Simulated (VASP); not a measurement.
Crystal: MgO.

```xyz
2
Lattice="0.0000 2.0537 2.0537 2.0537 0.0000 2.0537 2.0537 2.0537 0.0000" Properties=species:S:1:pos:R:3 pbc="T T T"
Mg    0.0000    0.0000    0.0000
O     2.0537    2.0537    2.0537
```

Base run:

| Quantity | Value |
| --- | --- |
| Program | VASP 6.6.1 |
| Functional | LDA |
| Potentials or basis | VASP PAW LDA potentials, release 64 (Mg_sv, O) |
| Cutoff | 600 eV |
| k mesh | 10 × 10 × 10 |
| Occupations | gaussian, width 0.01 eV |
| Spin | no spin polarisation |

Its results: band gap on the k mesh 5.45 eV, direct; pressure 7.5 GPa.

Problem. The run is repeated on the same cell with these changes: potentials or basis from VASP PAW LDA potentials, release 64 (Mg_sv, O) to VASP PAW LDA potentials, release 64 (Mg, O); cutoff from 600 eV to 520 eV; further incar settings from ALGO = Normal; EDIFF = 1e-06; NBANDS = 15 to ALGO = Normal; EDIFF = 1e-06; NBANDS = 11; valence electrons from 16 to 8. What comes out?

Solution. Band gap on the k mesh 5.43 eV, direct; pressure 5.3 GPa.

Caveats: the cutoff is under 1.25 times the usual one of these potentials, so pressure, stress and relaxed cells hold a basis-set (Pulay) error (some runs).


Checking the settings:

There is a fault in the input of one of the VASP runs behind these results (MgO, LDA, 10×10×10 mesh, Mg_sv). ENCUT = 600 eV leaves little margin over the default cutoff (ENMAX) of the Mg_sv potential. An incomplete basis shows most in the stress, where it acts as a false pressure (Pulay stress), and so also in a relaxed cell. The usual choice for stresses is about 1.3 times the largest ENMAX.

So the calculation was run again with this line in the INCAR, and nothing else changed:

```
ENCUT = 650
```

|  | first run | second run |
| --- | --- | --- |
| pressure (GPa) | 7.53 | 7.11 |
| gap on the k mesh (eV) | 5.45 | 5.45 |

With the change the pressure falls by 0.42 GPa. As far as this setting goes, the second run's values are the better ones. The other settings and the input cell are as before, and weren't tested.

Both runs used VASP 6.6.1, the later one in a build with local bug fixes that don't change this comparison. The second took 7.3 s on one core of an Intel Xeon 6975P-C, on a shared host.

Launch command of the runs:

```sh
mpirun -np 1 vasp_std > vasp.out
```
